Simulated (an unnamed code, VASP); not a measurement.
**Two plane-wave programs on BeSe5**

```
CELL_PARAMETERS angstrom
3.21521 0.00000 0.00000
0.00000 3.21521 0.00000
0.00000 0.00000 11.57114
ATOMIC_POSITIONS crystal
Be 0.50000 0.50000 0.00000
Se 0.50000 0.50000 0.34358
Se 0.50000 0.50000 0.65642
Se 0.00000 0.00000 0.10848
Se 0.00000 0.00000 0.89152
Se 0.00000 0.00000 0.50000
```

Change from the starting cell: species swapped into the Hf5Pb type (P4/mmm, No. 123).

Alike in both runs: task relaxation of cell and atoms; functional PBE; k mesh 12 × 12 × 4; occupations gaussian, width 0.1 eV; no spin polarisation.

```csv
,VASP,unnamed code
version,VASP 6.6.1,unnamed code
potentials or method,"VASP PAW PBE potentials, release 64 (Be, Se), cutoff 600 eV","scalar-relativistic, plane waves, PAW"
valence electrons in the cell,32,82
```

```csv
,VASP,unnamed code,unnamed code less VASP
"gap on the k mesh at the Fermi level, each at its own relaxed structure (eV)",none,none,-
relaxed volume (Å³/atom),19.79,19.80,+0.004
relaxed cell length with the largest relative difference (Å),11.340,11.330,-0.0093
```

A gap of «none» marks a metal or a gap that the smearing closes. VASP's potentials hold 32 valence electrons a cell and the unnamed code's 82, so a difference there can come from the potentials and not from the codes.

Noted on VASP's run: too few bands were computed for a metal, which may touch its energy and stress.

Cost of the runs:

- unnamed code: 138 s of wall time on 1 thread of an Intel Xeon at 2.8 GHz (Skylake/Cascade Lake), started by `dft run input.yaml --threads 1 --pin off --max-ram 2560MiB --backend cpu --events-out ev --progress --plain --runs-dir out`.

Each run was timed once on a shared host, so it is rough. The unnamed code's time covers its whole relaxation, of 6 steps. The unnamed code was a development build.

Follow-up:

The output of the VASP run above holds a warning:

```
Your highest band is occupied at some k-points! Unless you are
performing a calculation for an insulator or semiconductor, without
unoccupied bands, you have included TOO FEW BANDS!! Please increase
the parameter NBANDS in file INCAR to ensure that the highest band
is unoccupied at all k-points. It is always recommended to include
a few unoccupied bands to accelerate the convergence of
molecular-dynamics runs (even for insulators or semiconductors),
since the presence of unoccupied bands improves wavefunction
prediction and helps to suppress 'band-crossings'.
```

With 20 bands the highest one wasn't always empty. A run without an empty band can't tell whether further states should be occupied, and if they should, its results are off.

So the calculation was run again with this line in the INCAR, and nothing else changed:

```
NBANDS = 28
```

The warning no longer appears.

|  | first run | second run |
| --- | --- | --- |
| relaxed volume per atom (Å³) | 19.79 | 19.79 |
| relaxed length of the third cell vector (Å) | 11.340 | 11.338 |

Here the values hardly move, which could only be known by checking.

Both runs used VASP 6.6.1, the later one in a build with local bug fixes.
